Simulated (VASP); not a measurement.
TaN (TaN (P-62m)):

```
CELL_PARAMETERS angstrom
5.20850 0.00000 0.00000
-2.60425 4.51069 0.00000
0.00000 0.00000 2.91475
ATOMIC_POSITIONS crystal
Ta 0.00000 0.00000 0.00000
Ta 0.33333 0.66667 0.50000
Ta 0.66667 0.33333 0.50000
N 0.39239 0.00000 0.00000
N 0.60761 0.60761 0.00000
N 0.00000 0.39239 0.00000
```

| Item | Value |
| --- | --- |
| Program | VASP 6.6.1 |
| Task | relaxation of cell and atoms |
| Functional | PBEsol |
| Potentials or basis | VASP PAW PBE potentials, release 64 (Ta_pv, N) |
| Cutoff | 600 eV |
| k mesh | 9 × 9 × 13 |
| Occupations | fermi-dirac, width 1 eV |
| Spin | no spin polarisation |

At the start: pressure 4.6 GPa; volume 11.41 Å³/atom.

Where does the relaxation end?

Over 9 steps the energy falls by 2.8 meV/atom and the volume is 11.58 Å³/atom (+1.5 %); space group P-62m (No. 189, to 0.05 Å).

The path:
```csv
step,energy change (eV),largest force (eV/Å),pressure (GPa),volume (Å³)
1,0.0000,0.1702,4.63,68.48
2,0.0486,0.1247,-8.76,71.80
3,-0.0160,0.0655,-0.14,69.56
4,-0.0160,0.0674,-0.05,69.54
5,-0.0165,0.0303,0.01,69.51
6,-0.0166,0.0051,0.05,69.48
7,-0.0166,0.0068,0.06,69.48
8,-0.0166,0.0049,-0.13,69.52
9,-0.0167,0.0012,-0.03,69.50
```

Final structure:
```
CELL_PARAMETERS angstrom
5.22958 0.00000 0.00000
-2.61479 4.52895 0.00000
0.00000 0.00000 2.93450
ATOMIC_POSITIONS crystal
Ta 0.00000 0.00000 0.00000
Ta 0.33333 0.66667 0.50000
Ta 0.66667 0.33333 0.50000
N 0.39384 0.00000 0.00000
N 0.60616 0.60616 0.00000
N 0.00000 0.39384 0.00000
```

Caveat: the PAW data sets were made with another functional, which shifts forces and pressure a little.

Timing: the PBEsol cell relaxation behind this (6 atoms in its input) needed 16 min on one MPI rank of AMD EPYC 7R43 (Zen 3). Launch command: `mpirun -np 1 vasp_std > vasp.out`. The host was shared with other jobs, which can slow a run.

Refining the calculation:

The output of the VASP run above holds a warning:

```
Your highest band is occupied at some k-points! Unless you are
performing a calculation for an insulator or semiconductor, without
unoccupied bands, you have included TOO FEW BANDS!! Please increase
the parameter NBANDS in file INCAR to ensure that the highest band
is unoccupied at all k-points. It is always recommended to include
a few unoccupied bands to accelerate the convergence of
molecular-dynamics runs (even for insulators or semiconductors),
since the presence of unoccupied bands improves wavefunction
prediction and helps to suppress 'band-crossings'.
```

With 28 bands the highest one wasn't always empty. A run without an empty band can't tell whether further states should be occupied, and if they should, its results are off.

So the calculation was run again with this line in the INCAR, and nothing else changed:

```
NBANDS = 40
```

The warning no longer appears.

|  | first run | second run |
| --- | --- | --- |
| energy per atom, σ → 0 (eV) | -11.8194 | -11.7553 |
| relaxed volume per atom (Å³) | 11.58 | 11.70 |
| relaxed length of the first cell vector (Å) | 5.230 | 5.248 |
| relaxed length of the third cell vector (Å) | 2.934 | 2.944 |

With the change the energy per atom rises by 0.0641 eV and the relaxed volume per atom grows by 0.12 Å³ (1.0 %). A relaxation stops anywhere within its force threshold, so in a soft cell part of that change may come from there. As far as this setting goes, the second run's values are the better ones. The other settings and the input cell are as before, and weren't tested.

Both runs used VASP 6.6.1, the later one in a build with local bug fixes that don't change this comparison. The second took 6.2 min on one core of an Intel Xeon 6975P-C, on a shared host.
